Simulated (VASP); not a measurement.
# Ti (P6_3/mmc) in VASP: further runs, part 2 of 2

VASP 6.6.1.

## 5. Single point, PBE

Contents of INCAR:

```
SYSTEM = Ti
  ALGO = Normal
  EDIFF = 1E-6
  ENCUT = 520
  GGA = PE
  ISIF = 2
  ISMEAR = -1
  LASPH = .True.
  LCHARG = .True.
  LELF = .True.
  LREAL = .False.
  LVHAR = .True.
  LWAVE = .False.
  NBANDS = 19
  NELM = 80
  PREC = Accurate
  SIGMA = 1.0
```

Contents of KPOINTS:

```
k-points
0
Gamma
  12 12 7
  0 0 0
```

Contents of POSCAR:

```
Ti
1.0
    2.9390756844      0.0000000000      0.0000000000
   -1.4695378422      2.5453142064      0.0000000000
    0.0000000000      0.0000000000      4.6559893251
Ti
2
Direct
    0.3333333333      0.6666666667      0.2500000000
    0.6666666667      0.3333333333      0.7500000000
```

Potentials or basis: VASP PAW PBE potentials, release 64 (Ti_sv).

Started as:

```
cat potpaw_PBE.64/Ti_sv/POTCAR > POTCAR
mpirun -np 1 vasp_std > vasp.out
```

OUTCAR:

```text
SYSTEM = Ti
   EDIFF = 1E-6
   ENCUT = 520
   GGA = PE
   ISIF = 2
   ISMEAR = -1
   LASPH = .True.
   LREAL = .False.
   NELM = 80
   PREC = Accurate

 ion  position               nearest neighbor table
   1  0.333  0.667  0.250-   2 2.88   2 2.88   2 2.88   2 2.88   2 2.88   2 2.88
   2  0.667  0.333  0.750-   1 2.88   1 2.88   1 2.88   1 2.88   1 2.88   1 2.88

  LATTYP: Found a hexagonal cell.
 ALAT       =     2.9390756844
 C/A-ratio  =     1.5841678899

  Lattice vectors:

 A1 = (   2.9390756844,   0.0000000000,   0.0000000000)
 A2 = (  -1.4695378422,   2.5453142064,   0.0000000000)
 A3 = (   0.0000000000,   0.0000000000,   4.6559893251)

Analysis of symmetry for initial positions (statically):
=====================================================================
 Subroutine PRICEL returns:
 Original cell was already a primitive cell.

 Routine SETGRP: Setting up the symmetry group for a
 hexagonal supercell.

 Subroutine GETGRP returns: Found 24 space group operations
 (whereof 12 operations were pure point group operations)
 out of a pool of 24 trial point group operations.

The static configuration has the point symmetry D_3d.
 The point group associated with its full space group is D_6h.

Analysis of symmetry for dynamics (positions and initial velocities):
=====================================================================
 Subroutine PRICEL returns:
 Original cell was already a primitive cell.

 Routine SETGRP: Setting up the symmetry group for a
 hexagonal supercell.

 Subroutine GETGRP returns: Found 24 space group operations
 (whereof 12 operations were pure point group operations)
 out of a pool of 24 trial point group operations.

The dynamic configuration has the point symmetry D_3d.
 The point group associated with its full space group is D_6h.

 Subroutine INISYM returns: Found 24 space group operations
 (whereof 12 operations are pure point group operations),
 and found     1 'primitive' translations

----------------------------------------------------------------------------------------

                                     Primitive cell

  volume of cell :      34.8309

  direct lattice vectors                    reciprocal lattice vectors
     2.939075684  0.000000000  0.000000000     0.340243024  0.196439402  0.000000000
    -1.469537842  2.545314206  0.000000000     0.000000000  0.392878804  0.000000000
     0.000000000  0.000000000  4.655989325     0.000000000  0.000000000  0.214777125

  length of vectors
     2.939075684  2.939075684  4.655989325     0.392878804  0.392878804  0.214777125

  position of ions in fractional coordinates (direct lattice)
     0.333333333  0.666666667  0.250000000
     0.666666667  0.333333333  0.750000000

  ion indices of the primitive-cell ions
   primitive index   ion index
                 1           1
                 2           2

----------------------------------------------------------------------------------------

 KPOINTS: k-points

Automatic generation of k-mesh.
 Grid dimensions read from file:
 generate k-points for:   12   12    7

 Generating k-lattice:

  Cartesian coordinates                     Fractional coordinates (reciprocal lattice)
     0.028353585  0.016369950  0.000000000     0.083333333  0.000000000  0.000000000
     0.000000000  0.032739900  0.000000000     0.000000000  0.083333333  0.000000000
     0.000000000  0.000000000  0.030682446     0.000000000  0.000000000  0.142857143

  Length of vectors
     0.032739900  0.032739900  0.030682446

  Shift w.r.t. Gamma in fractional coordinates (k-lattice)
     0.000000000  0.000000000  0.000000000

 Subroutine IBZKPT returns following result:
 ===========================================

 Found     76 irreducible k-points:

 Following reciprocal coordinates:
            Coordinates               Weight
  0.000000  0.000000  0.000000      1.000000
  0.083333  0.000000  0.000000      6.000000
  0.166667  0.000000  0.000000      6.000000
  0.250000  0.000000  0.000000      6.000000
  0.333333  0.000000  0.000000      6.000000
  0.416667  0.000000  0.000000      6.000000
[... 16 lines left out ...]
  0.250000  0.000000  0.142857     12.000000
  0.333333  0.000000  0.142857     12.000000
 [... further k-points ...]
   k-points           NKPTS =     76   k-points in BZ     NKDIM =     76   number of bands    NBANDS=     19
   number of dos      NEDOS =    301   number of ions     NIONS =      2
   total plane-waves  NPLWV =  20736
   dimension x,y,z NGX =    24 NGY =   24 NGZ =   36
   dimension x,y,z NGXF=    48 NGYF=   48 NGZF=   72
   ions per type =               2
   NGX,Y,Z   is equivalent  to a cutoff of  13.58, 13.58, 12.85 a.u.
   NGXF,Y,Z  is equivalent  to a cutoff of  27.15, 27.15, 25.71 a.u.
 SYSTEM =  Ti
   PREC   = accura    normal or accurate (medium, high low for compatibility)
   ISTART =      0    job   : 0-new  1-cont  2-samecut
   ICHARG =      2    charge: 1-file 2-atom 10-const
   ISPIN  =      1    spin polarized calculation?
   LNONCOLLINEAR =      F non collinear calculations
   LSORBIT =      F    spin-orbit coupling
   LASPH  =      T    aspherical Exc in radial PAW
   ENCUT  =  520.0 eV  38.22 Ry    6.18 a.u.   5.46  5.46  8.66*2*pi/ulx,y,z
   NELM   =     80;   NELMIN=  2; NELMDL= -5     # of ELM steps
   EDIFF  = 0.1E-05   stopping-criterion for ELM
   LREAL  =      F    real-space projection
   EDIFFG = 0.1E-04   stopping-criterion for IOM
   NSW    =      0    number of steps for IOM
   IBRION =     -1    ionic relax: 0-MD 1-quasi-New 2-CG
   NFREE  =      0    steps in history (QN), initial steepest desc. (CG)
   ISIF   =      2    stress and relaxation
   ISYM   =      2    0-nonsym 1-usesym 2-fastsym
   POTIM  = 0.5000    time-step for ionic-motion
   TEBEG  =    0.0;   TEEND  =   0.0 temperature during run
   PSTRESS=    0.0 pullay stress
   NELECT =      24.0000    total number of electrons
   NUPDOWN=      -1.0000    fix difference up-down
   EMIN   =  10.00;   EMAX   =-10.00  energy-range for DOS
   EFERMI =   0.00;   METHOD = LEGACY
   ISMEAR =    -1;   SIGMA  =   1.00  broadening in eV -4-tet -1-fermi 0-gaus
   EFERMI_NEDOS =   21; number of points for ismear=-14 and -15
   IALGO  =     38    algorithm
   IMIX   =      4    mixing-type and parameters
     AMIX     =   0.40;   BMIX     =  1.00
     AMIX_MAG =   1.60;   BMIX_MAG =  1.00
  volume/ion in A,a.u.               =      17.42       117.53
  Fermi-wavevector in a.u.,A,eV,Ry     =   1.445963  2.732474 28.447185  2.090809
  Thomas-Fermi vector in A             =   2.564085
   LORBIT       =      0    0 simple, 1 ext, 2 COOP (PROOUT), +10 PAW based schemes
   GGA     = PE    functional components
   LHFCALC =     F    Hartree Fock is set to
   AEXX    =    0.0000 exact exchange contribution
   IVDW    =     0    specifies the selected vdW correction
   LEPSILON=     F    determine dielectric tensor
   LRPA    =     F    only Hartree local field effects (RPA)
 non-spin polarized calculation
  energy-cutoff  :      520.00
  volume of cell :       34.83
 maximum number of plane-waves:       965
 NGX is ok and might be reduce to    24
   NGX = 11   NGY = 11   NGZ = 17

 number of electron      24.0000001 magnetization

 Free energy of the ion-electron system (eV)
  ---------------------------------------------------
  ext. energy  EPLUGINS =         0.00000000
  ---------------------------------------------------
  free energy    TOTEN  =       -20.32024068 eV

  energy without entropy =      -11.86984016  energy(sigma->0) =      -16.09504042

 E-fermi :   8.3194     XC(G=0): -11.4262

 val. band max:        8.3122717499   @ k =   0.1667   0.0833   0.1429
 cond. band min:       8.3357739760   @ k =   0.3333   0.3333   0.4286
 fundamental gap:      0.0235022261
 Fermi energy:         8.3193785920

 k-point     1 :       0.0000    0.0000    0.0000
  band No.  band energies     occupation
      1     -47.9016      2.00000
      2     -47.7613      2.00000
      3     -24.5089      2.00000
      4     -23.9113      2.00000
      5     -23.9113      2.00000
      6     -23.8079      2.00000
[... 11 lines left out ...]
     18      10.3835      0.22526
     19      11.9672      0.05077
[... 485 lines left out ...]
 k-point    24 :       0.3333    0.0000    0.1429
  band No.  band energies     occupation
      1     -47.8128      2.00000
      2     -47.7401      2.00000
      3     -24.3521      2.00000
      4     -24.2204      2.00000
      5     -24.1702      2.00000
      6     -24.0157      2.00000
[... 11 lines left out ...]
     18      11.4892      0.08064
     19      12.2835      0.03726

 [... further k-points ...]

------------------------ aborting loop because EDIFF is reached ----------------------------------------

  FORCE on cell =-STRESS in cart. coord.  units (eV):
  Direction    XX          YY          ZZ          XY          YZ          ZX
  --------------------------------------------------------------------------------------
  -------------------------------------------------------------------------------------
  Total        3.4749221      3.4749221      4.2377930      0.0000000      0.0000000     -0.0000000
  in kB      159.8422227    159.8422227    194.9333630      0.0000000      0.0000000     -0.0000000
  external PRESSURE =     171.5392694 kB  Pullay stress =       0.0000000 kB

 VOLUME and BASIS-vectors are now :
 -----------------------------------------------------------------------------
  energy-cutoff  :      520.00
  volume of cell :       34.83
      direct lattice vectors                 reciprocal lattice vectors
     2.939075684  0.000000000  0.000000000     0.340243024  0.196439402  0.000000000
    -1.469537842  2.545314206  0.000000000     0.000000000  0.392878804  0.000000000
     0.000000000  0.000000000  4.655989325     0.000000000  0.000000000  0.214777125

 POSITION                                       TOTAL-FORCE (eV/Angst)
 -----------------------------------------------------------------------------------
     -0.00000      1.69688      1.16400        -0.000000      0.000000      0.000000
      1.46954      0.84844      3.49199         0.000000     -0.000000      0.000000
 -----------------------------------------------------------------------------------
    total drift:                               -0.000000      0.000000     -0.000000

  FREE ENERGIE OF THE ION-ELECTRON SYSTEM (eV)
  ---------------------------------------------------
  free  energy   TOTEN  =       -20.3202406784 eV

  energy  without entropy=      -11.8698401636  energy(sigma->0) =      -16.09504042
```

It took 36 s on 1 thread of Intel Xeon 6975P-C, shared host; peak memory 0.18 GiB.

Results:

* Free energy: -20.3202 eV
* Pressure: 17.2 GPa
* Band gap on the k mesh: zero (band 12 reaches 9.45 eV, above the bottom of band 13 at 8.24 eV)

Stress tensor (GPa, compression positive):
```
15.98  0.00  0.00
 0.00 15.98  0.00
 0.00  0.00 19.49
```

## 6. Summary

| smearing | gap on the mesh (eV) | pressure (GPa) |
| --- | --- | --- |
| fermi-dirac 0.2 eV | none | 0.5 |
| fermi-dirac 0.3 eV | none | 1.9 |
| fermi-dirac 0.6 eV | none | 7.9 |
| fermi-dirac 1 eV | none | 17.2 |

Alike in all rows: task single point; level PBE; potentials or basis VASP PAW PBE potentials, release 64 (Ti_sv); no spin polarisation; cell as given; k mesh 12 × 12 × 7; cutoff (eV) 520.

Every run on the cell as given and a fine mesh finds a metal.

Absolute energies hang on the potentials; compare differences alone.

The «fundamental gap» in VASP's log is the distance between the sampled levels on either side of the Fermi energy, which even a metal has on a finite mesh.

Checking the settings:

There is a warning in the output of one of the VASP runs behind these results (Ti, PBE, 12×12×7 mesh):

```
Your highest band is occupied at some k-points! Unless you are
performing a calculation for an insulator or semiconductor, without
unoccupied bands, you have included TOO FEW BANDS!! Please increase
the parameter NBANDS in file INCAR to ensure that the highest band
is unoccupied at all k-points. It is always recommended to include
a few unoccupied bands to accelerate the convergence of
molecular-dynamics runs (even for insulators or semiconductors),
since the presence of unoccupied bands improves wavefunction
prediction and helps to suppress 'band-crossings'.
```

With 19 bands the highest one wasn't always empty. A run without an empty band can't tell whether further states should be occupied, and if they should, its results are off.

The run was repeated with this line in the INCAR, all else as before:

```
NBANDS = 27
```

The warning no longer appears.

|  | first run | second run |
| --- | --- | --- |
| energy per atom, σ → 0 (eV) | -8.0475 | -8.0369 |
| pressure (GPa) | 17.15 | 17.45 |

With the change the energy per atom rises by 0.0106 eV and the pressure rises by 0.30 GPa. As far as this setting goes, the second run's values are the better ones. The other settings and the input cell are as before, and weren't tested.

Both runs used VASP 6.6.1, the later one in a build with local bug fixes that don't change this comparison. The second took 32 s on one core of an Intel Xeon 6975P-C, on a shared host.
